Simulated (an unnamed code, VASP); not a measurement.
# PtS2: VASP beside the unnamed code, part 3 of 3

Wanted: the spread between two codes on one cell, functional and k mesh. The cell is taken from a series of runs on this material, whose earlier steps may have relaxed, scaled, displaced or heated it; both programs get it as it stands.

VASP 6.6.1 and the unnamed code.

So far: The starting structure; the unnamed code: zone-centre phonons, PBEsol, pair 1; VASP: zone-centre phonons, PBEsol, pair 1; Side by side.

**5. The unnamed code: zone-centre phonons, PBEsol, pair 2**

Level of this step: the unnamed code beside VASP: Kohn-Sham DFT, plane waves, PBEsol (unnamed code).

Second derivatives magnify differences that forces hide, and they need a tight electronic threshold.

The cell is taken from a series of runs on this material, whose earlier steps may have relaxed, scaled, displaced or heated it; both programs get it as it stands.

Contents of input.yaml:

```yaml
crystal:
  lattice:
    - [3.7126411194, 0.0, 0.0]
    - [-1.8563205597, 3.2152415245, 0.0]
    - [0.0, 0.0, 29.504]
  atoms:
    - { symbol: Pt, position: [0.0, 0.0, 0.3389370933] }
    - { symbol: S, position: [0.3333333333, 0.6666666667, 0.3767537845] }
    - { symbol: S, position: [0.6666666667, 0.3333333333, 0.3011204021] }
  periodic: [true, true, false]
kpoints:
  mp_grid: { grid: [9, 9, 1] }
hamiltonian:
  xc: pbesol
  pseudopotentials: { kind: paw, paw: { folder: soft_1 }, xc_functional: pbe }
scf:
  occupations: { method: fixed }
output:
  eigenvalues: true
phonons:
  method: dfpt
```

The run is started by

```sh
$ dft run input.yaml --threads 4 --pin off --max-ram 16384MiB --backend cpu --events-out ev --progress --plain --runs-dir out
```

Numbers of over 12 decimals in the logs are rounded to 6 here.

Output:

```text
[...]
Crystal: 3 atoms, lattice volume = 352.190 Å³
Basis set: ecut = 420 eV, 6879 PW (Γ), exchange–correlation on 50×50×400 points (8 copies of the dense FFT grid, shifted against one another)
Bands: 19, of which v1, the nominal top of the filled ones, is band 15 counted from 1 (14 counted from 0)
Symmetry: 12 space group operations
[...]
k-point 2: bands = [... 11 lower, -8.3393, -7.0446, -6.6737, -6.2864, -4.7813, -3.6991, -0.3967, 0.1013]
  k-point 24: bands = [... 11 lower, -8.7041, -7.8483, -7.5480, -6.4526, -4.3829, -4.2425, 0.0797, 0.9154]
[...]
ASR residual: 2.528e-4 → 0.000e0 eV/Å²; symmetrization residual: 2.444e-5 eV/Å²
[...]
ASR residual per site (eV/Å²): 2.44e-4 2.52e-4 2.53e-4
  Γ frequencies (cm⁻¹): 0.00 0.00 0.00 276.32 276.32 286.13 286.13 307.52 317.42
[...]
[key lines of the parts left out:]
SCF converged after 11 iterations
Free energy (F): -14156.200751 eV
Fermi energy:    -6.270811 eV
```

It took 37 s on 4 threads of Arm Neoverse V2, shared host; peak memory 1 GiB.

**6. VASP: zone-centre phonons, PBEsol, pair 2**

The same cell, functional and mesh now go to VASP, with its own data sets.

Contents of INCAR:

```
SYSTEM = PtS2
PREC = Accurate
ENCUT = 500
EDIFF = 1E-08
NELM = 120
ISMEAR = 0
SIGMA = 0.01
LREAL = .FALSE.
ALGO = Normal
GGA = PS
NBANDS = 17
LASPH = .TRUE.
LORBIT = 11
LWAVE = .FALSE.
LCHARG = .FALSE.
ISIF = 2
LDIPOL = .TRUE.
IDIPOL = 3
DIPOL = 0.5 0.5 0.339
LVHAR = .TRUE.
IBRION = 8
GGA_COMPAT = .FALSE.
EFERMI = MIDGAP
NELMDL = -8
KPAR = 2
```

Contents of POSCAR:

```
PtS2
1.0
    3.7126411194      0.0000000000      0.0000000000
   -1.8563205597      3.2152415245      0.0000000000
    0.0000000000      0.0000000000     29.5040000000
Pt S
1 2
Direct
    0.0000000000      0.0000000000      0.3389370933
    0.3333333333      0.6666666667      0.3767537845
    0.6666666667      0.3333333333      0.3011204021
```

Contents of KPOINTS:

```
Automatic mesh
0
Gamma
9 9 1
0 0 0
```

PAW data sets: Pt and S (PBE family, release 64).

The run is started by

```sh
$ mpirun -np 2 vasp_std
```

Output:

```text
[banner, memory and clock lines left out]
running    2 mpi-ranks, on    1 nodes
[...]
[... a notice as in an earlier step ...]

 LDA part: xc-table for (Slater+PW92), standard interpolation
 POSCAR, INCAR and KPOINTS ok, starting setup
[...]
entering main loop
       N       E                     dE             d eps       ncg     rms          rms(c)
DAV:   1     0.176792287441E+03    0.17679E+03   -0.66467E+03   408   0.873E+02
DAV:   2     0.462888130383E+01   -0.17216E+03   -0.16260E+03   681   0.161E+02
DAV:   3    -0.177365300941E+02   -0.22365E+02   -0.22238E+02   514   0.745E+01
DAV:   4    -0.181506290367E+02   -0.41410E+00   -0.41334E+00   580   0.124E+01
[...]
DAV:  27    -0.167518829935E+02   -0.27045E-07   -0.35967E-10   465   0.113E-04    0.789E-05
DAV:  28    -0.167518830098E+02   -0.16377E-07    0.19562E-10   453   0.390E-05    0.233E-05
DAV:  29    -0.167518830174E+02   -0.75190E-08    0.22893E-10   453   0.224E-05
   1 F= -.16751883E+02 E0= -.16751883E+02  d E =0.000000E+00
[...]
RMM:  11    -0.982181421428E-01   -0.93274E-07   -0.32194E-09  2661   0.256E-05    0.549E-06
RMM:  12    -0.982181782008E-01   -0.36058E-07    0.49975E-08  2432   0.188E-05    0.159E-06
RMM:  13    -0.982181812934E-01   -0.30926E-08    0.56305E-08  2579   0.136E-05    0.620E-07
 first order change of Fermi-energy   0.20332E-03
 force on displaced ion       2 direction 1 :  -8.183   0.000   0.002
 Linear response progress:
  Degree of freedom:   4/  4
       N       E                     dE             d eps       ncg     rms          rms(c)
RMM:   1    -0.141844146606E+00   -0.14184E+00   -0.23772E-02  1032   0.196E+00
RMM:   2    -0.132602399599E+00    0.92417E-02   -0.45917E-03   710   0.436E-01    0.280E-01
RMM:   3    -0.130483271116E+00    0.21191E-02   -0.11416E-02   749   0.402E-01    0.212E-01
RMM:   4    -0.129392136341E+00    0.10911E-02   -0.11963E-03   706   0.164E-01    0.103E-01
[...]
RMM:  25    -0.129825142389E+00   -0.25806E-07    0.35564E-09   738   0.160E-05    0.262E-07
RMM:  26    -0.129825157342E+00   -0.14954E-07    0.47701E-09   695   0.157E-05    0.162E-07
RMM:  27    -0.129825162136E+00   -0.47939E-08    0.10572E-08   706   0.157E-05    0.940E-08
 first order change of Fermi-energy  -0.72719E+00
 force on displaced ion       2 direction 3 :  -0.000  -0.000 -10.107
 Linear response finished
```

OUTCAR, selected parts (step 6):

```text
  Total       -3.7844371     -3.7844371     -0.0580522     -0.0000000      0.0000000      0.0000000
  in kB      -17.2160852    -17.2160852     -0.2640899     -0.0000000      0.0000000      0.0000000
  external PRESSURE =     -11.5654201 kB  Pullay stress =       0.0000000 kB

 POSITION                                       TOTAL-FORCE (eV/Angst)
 -----------------------------------------------------------------------------------
      0.00000      0.00000     10.00000        -0.000000      0.000000     -0.000000
     -0.00000      2.14349     11.11574         0.000000      0.000000     -0.013030
      1.85632      1.07175      8.88426        -0.000000      0.000000      0.013030
 -----------------------------------------------------------------------------------
    total drift:                               -0.000000     -0.000000     -0.000010

[... 1 part as in an earlier step ...]

[... 1 further part left out ...]
```

**7. Differences**

What differs besides the data sets and the points named for the pairs above, as far as they apply: the data sets hold 30 valence electrons in the unnamed code (on its PAW soft_1 files) and 22 in VASP. Total energies have different zeros and are not compared.

Both answers:

| quantity | unnamed code | VASP | difference |
| --- | --- | --- | --- |
| optical mode 1 to 2 (cm⁻¹) | 276.3 | 276.2 | +0.04 % |
| optical mode 3 to 4 (cm⁻¹) | 286.1 | 285.3 | +0.30 % |
| optical mode 5 (cm⁻¹) | 307.5 | 308.2 | -0.22 % |
| optical mode 6 (cm⁻¹) | 317.4 | 318.4 | -0.32 % |

Modes are paired by rising frequency, not by their patterns, so a pair may set unlike modes beside each other; they are those without the splitting of longitudinal modes. Where the cell holds vacuum, a pressure given here is an average over it and none of the material.

**8. What came out**

```yaml
r_m_s_difference_of_the_optical_zone_centre_modes_each_program_s_sorted_by_frequency_zone_centre_phonons_pbesol_pair_1: 0.55 cm⁻¹
r_m_s_difference_of_the_optical_zone_centre_modes_each_program_s_sorted_by_frequency_zone_centre_phonons_pbesol_pair_2: 0.70 cm⁻¹
```

**Reading.** The r.m.s. difference of the optical zone-centre modes, each program's sorted by frequency is 0.55 cm⁻¹ (zone-centre phonons, PBEsol, pair 1). The data sets hold unlike numbers of valence electrons (30 in the unnamed code and 22 in VASP), so part of the differences may come from the potentials. Such differences can come from data sets, numerical settings and the points named under the comparisons, not from the functional's error against experiment.

**Rerun: the dipole correction in a response run**

Step 3, named below, is in an earlier part.

The input of VASP's phonon run in step 3 combines linear response (IBRION = 8) with the dipole correction (LDIPOL). VASP doesn't warn of that, but in this version the combination can spoil the modes that move atoms along the normal.

The rerun leaves the dipole correction out. Changes to INCAR:

```diff
-LDIPOL = .TRUE.
-IDIPOL = 3
-DIPOL = 0.5 0.5 0.339
-LVHAR = .TRUE.
-KPAR = 2
+KPAR = 4
```

KPAR shares the k points among the ranks. The runs of the test:

| run | LDIPOL |
| --- | --- |
| first run | on |
| rerun | off |
| finite displacements | on |

The modes in cm⁻¹, with imaginary ones negative and each column sorted, so that a row need not be the same vibration throughout:

| no. | first run | rerun | finite displacements |
| --- | --- | --- | --- |
| 1 | -0.6 | -0.1 | -0.1 |
| 2 | -0.1 | -0.1 | -0.1 |
| 3 | -0.1 | -0.1 | -0.1 |
| 4 | 286.3 | 286.3 | 286.4 |
| 5 | 286.3 | 286.3 | 286.4 |
| 6 | 289.1 | 289.1 | 289.1 |
| 7 | 289.1 | 289.1 | 289.1 |
| 8 | 314.4 | 314.1 | 314.0 |
| 9 | 321.4 | 320.9 | 321.1 |

Finite displacements (IBRION = 6) are an independent check, and do work with the dipole correction. Row by row, the rerun and that check differ by at most 0.3 cm⁻¹. The first run was on 2 MPI ranks of AMD EPYC 9R45 (Zen 5), shared host. The new runs used another build of VASP 6.6.1, on 4 MPI ranks of AMD EPYC (Zen 3) in a virtual machine, shared host.

Other runs of this study shared this setting, and were rerun too (modes are numbered from the lowest):

| run | quantity | first | rerun |
| --- | --- | --- | --- |
| PBEsol phonon run, first cell vector 3.713 Å (step 6) | mode 1 (cm⁻¹) | -0.4 | 0.0 |
|  | mode 9 (cm⁻¹) | 318.4 | 318.1 |

Row by row, the first run and the rerun differ by at most 0.6 cm⁻¹. The other numbers above are still those of the first settings.

[Lines on the potential files, build, host, timing and source positions are cut from VASP's logs without a mark.]

[Logs are printed without paths, hosts, clocks, repeated set-up lines and the standing remarks that a program may print on its own settings, such as how far it seeks lower states.]

[Hosts, paths, dates, database ids (printed as entryN), source tags and the programs' standing remarks are cut or masked in the printed files.]

[VASP runs that did not converge can be left out without a line of their own.]
